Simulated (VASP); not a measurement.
# Mg3Sb2 (P-3m1) in VASP: further runs, part 3 of 3

VASP 6.6.1.

**4. G0W0 quasiparticle levels, PBE**

Input file POSCAR:

```
Mg3Sb2                                  
1.0
    4.5546491329     -0.0000000000     -0.0000000000
   -2.2773245665      3.9444418543      0.0000000000
    0.0000000000      0.0000000000      7.1860071771
  Mg              Sb            
     3     2
Direct
     0.3333333332999970    0.6666666667000030    0.6325098386911804
     0.6666666667000030    0.3333333332999970    0.3674901613088197
     0.0000000000000000    0.0000000000000000    0.0000000000000000
     0.3333333332999970    0.6666666667000030    0.2237411491799448
     0.6666666667000030    0.3333333332999970    0.7762588508200552
```

Input file INCAR.step1:

```
PREC = Accurate ; ENCUT = 500
EDIFF = 1E-8 ; ISMEAR = 0
SIGMA = 0.01 ; LREAL = F
LASPH = T ; NELM = 80
ALGO = Normal ; LWAVE = T
LCHARG = F ; GGA = PE
```

Input file INCAR.step2:

```
PREC = Accurate ; ENCUT = 500
EDIFF = 1E-8 ; ISMEAR = 0
SIGMA = 0.01 ; LREAL = F
LASPH = T ; NELM = 1
ALGO = Exact ; LWAVE = T
LCHARG = F ; GGA = PE
NBANDS = 512 ; LOPTICS = T
ISTART = 1
```

Input file INCAR.step3:

```
PREC = Accurate ; ENCUT = 500
EDIFF = 1E-8 ; ISMEAR = 0
SIGMA = 0.01 ; LREAL = F
LASPH = T ; ALGO = EVGW0
LWAVE = F ; LCHARG = F
GGA = PE ; NELMGW = 1
NBANDS = 512 ; ENCUTGW = 150
NOMEGA = 48 ; PRECFOCK = Fast
ISTART = 1 ; NBANDSGW = 26
```

Input file KPOINTS:

```
Automatic mesh
0
Gamma
  3 3 2
```

Potentials or basis: VASP PAW PBE potentials, release 64 (Mg_GW, Sb_d_GW).

Run with:

```sh
cat potpaw_PBE.64/Mg_GW/POTCAR potpaw_PBE.64/Sb_d_GW/POTCAR > POTCAR
cp INCAR.step1 INCAR
mpirun -np 4 vasp_std > vasp.out
cp INCAR.step2 INCAR
mpirun -np 4 vasp_std > vasp.out
cp INCAR.step3 INCAR
mpirun -np 4 vasp_std > vasp.out
```

OUTCAR:

```text
PREC = Accurate
   ENCUT = 500
   EDIFF = 1E-8
   ISMEAR = 0
   LREAL = F
   LASPH = T
   GGA = PE
   NELMGW = 1
   ENCUTGW = 150
   PRECFOCK = Fast
   ISTART = 1

 ion  position               nearest neighbor table
   1  0.333  0.667  0.633-   5 2.83   5 2.83   5 2.83   4 2.94
   2  0.667  0.333  0.367-   4 2.83   4 2.83   4 2.83   5 2.94
   3  0.000  0.000  0.000-
   4  0.333  0.667  0.224-   2 2.83   2 2.83   2 2.83   1 2.94
   5  0.667  0.333  0.776-   1 2.83   1 2.83   1 2.83   2 2.94

  LATTYP: Found a hexagonal cell.
 ALAT       =     4.5546491329
 C/A-ratio  =     1.5777301319

  Lattice vectors:

 A1 = (   4.5546491329,   0.0000000000,   0.0000000000)
 A2 = (  -2.2773245665,   3.9444418543,   0.0000000000)
 A3 = (   0.0000000000,   0.0000000000,   7.1860071771)

Analysis of symmetry for initial positions (statically):
=====================================================================
 Subroutine PRICEL returns:
 Original cell was already a primitive cell.

 Routine SETGRP: Setting up the symmetry group for a
 hexagonal supercell.

 Subroutine GETGRP returns: Found 12 space group operations
 (whereof 12 operations were pure point group operations)
 out of a pool of 24 trial point group operations.

The static configuration has the point symmetry D_3d.

Analysis of symmetry for dynamics (positions and initial velocities):
=====================================================================
 Subroutine PRICEL returns:
 Original cell was already a primitive cell.

 Routine SETGRP: Setting up the symmetry group for a
 hexagonal supercell.

 Subroutine GETGRP returns: Found 12 space group operations
 (whereof 12 operations were pure point group operations)
 out of a pool of 24 trial point group operations.

The dynamic configuration has the point symmetry D_3d.

 Subroutine INISYM returns: Found 12 space group operations
 (whereof 12 operations are pure point group operations),
 and found     1 'primitive' translations

----------------------------------------------------------------------------------------

                                     Primitive cell

  volume of cell :     129.1006

  direct lattice vectors                    reciprocal lattice vectors
     4.554649133  0.000000000  0.000000000     0.219555880  0.126760647  0.000000000
    -2.277324566  3.944441854  0.000000000     0.000000000  0.253521293  0.000000000
     0.000000000  0.000000000  7.186007177     0.000000000  0.000000000  0.139159338

  length of vectors
     4.554649133  4.554649133  7.186007177     0.253521293  0.253521293  0.139159338

  position of ions in fractional coordinates (direct lattice)
     0.333333333  0.666666667  0.632509839
     0.666666667  0.333333333  0.367490161
     0.000000000  0.000000000  0.000000000
     0.333333333  0.666666667  0.223741149
     0.666666667  0.333333333  0.776258851

  ion indices of the primitive-cell ions
   primitive index   ion index
                 1           1
                 2           2
                 3           3
                 4           4
                 5           5

----------------------------------------------------------------------------------------

 KPOINTS: Automatic mesh

Automatic generation of k-mesh.
 Grid dimensions read from file:
 generate k-points for:    3    3    2

 Generating k-lattice:

  Cartesian coordinates                     Fractional coordinates (reciprocal lattice)
     0.073185293  0.042253549  0.000000000     0.333333333  0.000000000  0.000000000
     0.000000000  0.084507098  0.000000000     0.000000000  0.333333333  0.000000000
     0.000000000  0.000000000  0.069579669     0.000000000  0.000000000  0.500000000

  Length of vectors
     0.084507098  0.084507098  0.069579669

  Shift w.r.t. Gamma in fractional coordinates (k-lattice)
     0.000000000  0.000000000  0.000000000

 Subroutine IBZKPT returns following result:
 ===========================================

 Found      6 irreducible k-points:

 Following reciprocal coordinates:
            Coordinates               Weight
  0.000000  0.000000  0.000000      1.000000
  0.333333  0.000000  0.000000      6.000000
  0.333333  0.333333  0.000000      2.000000
  0.000000  0.000000  0.500000      1.000000
  0.333333  0.000000  0.500000      6.000000
  0.333333  0.333333  0.500000      2.000000
   k-points           NKPTS =      6   k-points in BZ     NKDIM =     18   number of bands    NBANDS=    512
   number of dos      NEDOS =    301   number of ions     NIONS =      5
   total plane-waves  NPLWV =  69984
   dimension x,y,z NGX =    36 NGY =   36 NGZ =   54
   dimension x,y,z NGXF=    72 NGYF=   72 NGZF=  108
   ions per type =               3   2
   NGX,Y,Z   is equivalent  to a cutoff of  13.14, 13.14, 12.49 a.u.
   NGXF,Y,Z  is equivalent  to a cutoff of  26.28, 26.28, 24.99 a.u.
 SYSTEM =  unknown system
   PREC   = accura    normal or accurate (medium, high low for compatibility)
   ISTART =      1    job   : 0-new  1-cont  2-samecut
   ICHARG =      0    charge: 1-file 2-atom 10-const
   ISPIN  =      1    spin polarized calculation?
   LNONCOLLINEAR =      F non collinear calculations
   LSORBIT =      F    spin-orbit coupling
   LASPH  =      T    aspherical Exc in radial PAW
   ENCUT  =  500.0 eV  36.75 Ry    6.06 a.u.   8.30  8.30 13.10*2*pi/ulx,y,z
   NELM   =     60;   NELMIN=  2; NELMDL=  0     # of ELM steps
   EDIFF  = 0.1E-07   stopping-criterion for ELM
   LREAL  =      F    real-space projection
   EDIFFG = 0.1E-06   stopping-criterion for IOM
   NSW    =      0    number of steps for IOM
   IBRION =     -1    ionic relax: 0-MD 1-quasi-New 2-CG
   NFREE  =      0    steps in history (QN), initial steepest desc. (CG)
   ISIF   =      0    stress and relaxation
   ISYM   =      3    0-nonsym 1-usesym 2-fastsym
   POTIM  = 0.5000    time-step for ionic-motion
   TEBEG  =    0.0;   TEEND  =   0.0 temperature during run
   PSTRESS=    0.0 pullay stress
   NELECT =      36.0000    total number of electrons
   NUPDOWN=      -1.0000    fix difference up-down
   EMIN   =  10.00;   EMAX   =-10.00  energy-range for DOS
   EFERMI =   0.00;   METHOD = LEGACY
   ISMEAR =     0;   SIGMA  =   0.01  broadening in eV -4-tet -1-fermi 0-gaus
   EFERMI_NEDOS =   21; number of points for ismear=-14 and -15
   IALGO  =     38    algorithm
   IMIX   =      4    mixing-type and parameters
     AMIX     =   0.40;   BMIX     =  1.00
     AMIX_MAG =   1.60;   BMIX_MAG =  1.00
  volume/ion in A,a.u.               =      25.82       174.24
  Fermi-wavevector in a.u.,A,eV,Ry     =   1.069546  2.021150 15.564105  1.143929
  Thomas-Fermi vector in A             =   2.205229
   LORBIT       =      0    0 simple, 1 ext, 2 COOP (PROOUT), +10 PAW based schemes
   GGA     = PE    functional components
   LHFCALC =     T    Hartree Fock is set to
   PRECFOCK=fast      Normal, Fast or Accurate (Low or Medium for compatibility)
   ENCUT4O =  -1.0   cutoff for four orbital integrals eV
   NKREDX  =     1    reduce k-point grid by
   NKREDY  =     1    reduce k-point grid by
   NKREDZ  =     1    reduce k-point grid by
   AEXX    =    1.0000 exact exchange contribution
   HFSCREEN=    0.0000 screening length (either q_TF or 0.3 A-1)
   HFSCREENC=   0.0000 screening length for correlation (either q_TF or 0.3 A-1)
   ENCUTFOCK=  -1.0 apply spherical cutoff to Coloumb kernel
   IVDW    =     0    specifies the selected vdW correction
   LEPSILON=     F    determine dielectric tensor
   LRPA    =     F    only Hartree local field effects (RPA)
   LRPAFORCE           =     F    calculate RPA forces
   ENCUTGW             = 150.0    cutoff for response function in eV
   ENCUTGWSOFT         = 120.0    soft cutoff for Coulomb kernel in GW response function in eV
   ENCUTLF             =  -1.0    cutoff for local field effects
   NELMGW              =     1    number of iterations in solving QP/BSE equation
   NELMHF              =     1    number of iterations in the inner HF iteration
   NKREDLFX            =     1    NKREDLFY  =   1   NKREDLFZ  =   1
 non-spin polarized calculation
 Gauss-broadening in eV      SIGMA  =   0.01
  energy-cutoff  :      500.00
  volume of cell :      129.10
 maximum number of plane-waves:      3297
 NGX is ok and might be reduce to    36
  NGX = 18; NGY = 18; NGZ = 28
   NGX = 17   NGY = 17   NGZ = 27
 maximum number of plane-waves:       546
 NGX is ok and might be reduce to    18

 QP shifts <psi_nk| G(iteration)W_0 |psi_nk>: iteration 1
 for sc-GW calculations column KS-energies equals QP-energies in previous step
 and V_xc(KS)=  KS-energies - (<T + V_ion + V_H > + <T+V_H+V_ion>^1  + <V_x>^1)

 k-point   1 :       0.0000    0.0000    0.0000
  band No.  KS-energies  QP-energies   sigma(KS)   V_xc(KS)     V^pw_x(r,r')   Z            occupation Imag(sigma)

      1     -24.4634     -26.9785     -22.3979     -18.6078     -28.9500       0.6636       2.0000       0.4080
      2     -24.4634     -26.9785     -22.3979     -18.6078     -28.9500       0.6636       2.0000       0.4080
      3     -24.4557     -26.9970     -22.4066     -18.6128     -28.9570       0.6698       2.0000       0.4050
      4     -24.4557     -26.9970     -22.4066     -18.6128     -28.9570       0.6698       2.0000       0.4050
      5     -24.4557     -26.9970     -22.4066     -18.6128     -28.9570       0.6698       2.0000       0.4050
      6     -24.4557     -26.9970     -22.4066     -18.6128     -28.9570       0.6698       2.0000       0.4050
[... 20 lines left out ...]
     27       8.7414       8.7487      -8.2323      -8.2419      -3.7555       0.7542       0.0000      -0.2501
     28       8.7855       8.9159      -7.7338      -7.9109      -2.5440       0.7361       0.0000      -0.3615
[... 132 lines left out ...]
      1     -24.4622     -26.9981     -22.3974     -18.6092     -28.9501       0.6694       2.0000       0.4072
      2     -24.4622     -26.9981     -22.3974     -18.6092     -28.9501       0.6694       2.0000       0.4072
      3     -24.4559     -26.9866     -22.4038     -18.6126     -28.9537       0.6675       2.0000       0.4053
      4     -24.4559     -26.9866     -22.4038     -18.6126     -28.9537       0.6675       2.0000       0.4053
      5     -24.4559     -26.9866     -22.4038     -18.6126     -28.9537       0.6675       2.0000       0.4053
      6     -24.4559     -26.9866     -22.4038     -18.6126     -28.9537       0.6675       2.0000       0.4053
[... 20 lines left out ...]
     27       9.6054       9.6804      -8.2010      -8.3021      -3.1791       0.7411       0.0000      -0.3504
     28       9.6054       9.6804      -8.2010      -8.3021      -3.1791       0.7411       0.0000      -0.3504
```

Wall time 4.4 min (4 MPI ranks of Intel Xeon 6975P-C (Granite Rapids), shared host); peak memory 0.61 GiB.

Results:

| Quantity | Value |
| --- | --- |
| Band gap on the k mesh, mean-field level | 0.18 eV, indirect (least direct gap 1.12 eV) |
| Quasiparticle gap | 0.65 eV |
| Least direct quasiparticle gap | 1.78 eV |

Caveat: the k mesh is coarse (spacing up to 0.53 Å⁻¹), so the values aren't converged; screening cutoff and mesh are small and nothing is extrapolated, so the quasiparticle values aren't converged; spin-orbit coupling is left out, which moves the levels of the heavy elements; an odd mesh through Γ misses points on the zone boundary, where band edges often lie.

**5. Summary**

| task | potentials or basis | k mesh | cutoff (eV) | smearing | monkhorst-Pack mesh | GW scheme | GW iterations | cutoff of the response function | frequency points | mesh quality | gap on the mesh (eV) |
| --- | --- | --- | --- | --- | --- | --- | --- | --- | --- | --- | --- |
| dielectric tensor | VASP PAW PBE potentials, release 64 (Mg, Sb) | 9 × 9 × 5 | 520 | gaussian 0.03 eV | no | - | - | - | - | not flagged | 0.16 |
| optical spectrum | VASP PAW PBE potentials, release 64 (Mg, Sb) | 9 × 9 × 5 | 520 | gaussian 0.03 eV | - | - | - | - | - | not flagged | 0.16 |
| G0W0 quasiparticle levels | VASP PAW PBE potentials, release 64 (Mg_GW, Sb_d_GW) | 3 × 3 × 2 | 500 | gaussian 0.01 eV | - | G0W0 | 1 | 150 | 48 | coarse | - |

Alike in all rows: level PBE; no spin polarisation; cell as given.

Caveats: some runs use coarse meshes; spin-orbit coupling is left out, which moves the levels of the heavy elements; an odd mesh through Γ misses points on the zone boundary, where band edges often lie; the gap is small at this level, so the dielectric constant is sensitive to it (some runs); independent-particle spectra lack excitons (some runs); screening cutoff and mesh are small and nothing is extrapolated, so the quasiparticle values aren't converged (some runs).

Absolute energies hang on the potentials; compare differences alone.

A closer look at the VASP input:

There is a warning in the output of one of the VASP runs behind these results (Mg3Sb2, GW on PBE, 3×3×2 mesh):

```
Automatic setting of frequency mesh for GW failed. Frequency mesh
properly not suitable for determining QP energies. Consider
increasing number of kpoints.
```

The frequency grid, with NOMEGA = 48 and OMEGAMAX left to VASP, is too coarse for a Kohn–Sham gap of 0.18 eV. The warning speaks of k-points, but it appears when OMEGAMAX/NOMEGA is more than about half the Kohn–Sham gap, and a denser frequency grid ends it on the same k mesh.

So the calculation was run again with these lines in the INCAR, all else as before:

```
NOMEGA = 352
OMEGAMAX = 30
```

The warning no longer appears. A third run, with NOMEGA = 528, tests whether that is enough.

|  | first run | second run | third run |
| --- | --- | --- | --- |
| quasiparticle gap (eV) | 0.65 | 0.59 | 0.58 |
| least direct quasiparticle gap (eV) | 1.78 | 1.73 | 1.73 |

The coarse grid made the gap 0.06 eV wider than the second run's. Refining further moves it by only 0.01 eV, so about 0.58 eV is the value to keep from these settings. The k mesh, the bands and the response cutoff are unchanged, so this says nothing about their convergence.

All runs used VASP 6.6.1, the later ones in a build with local bug fixes that don't change this comparison. The second took 51 min on one core of an Intel Xeon Platinum 8375C, on a shared host.
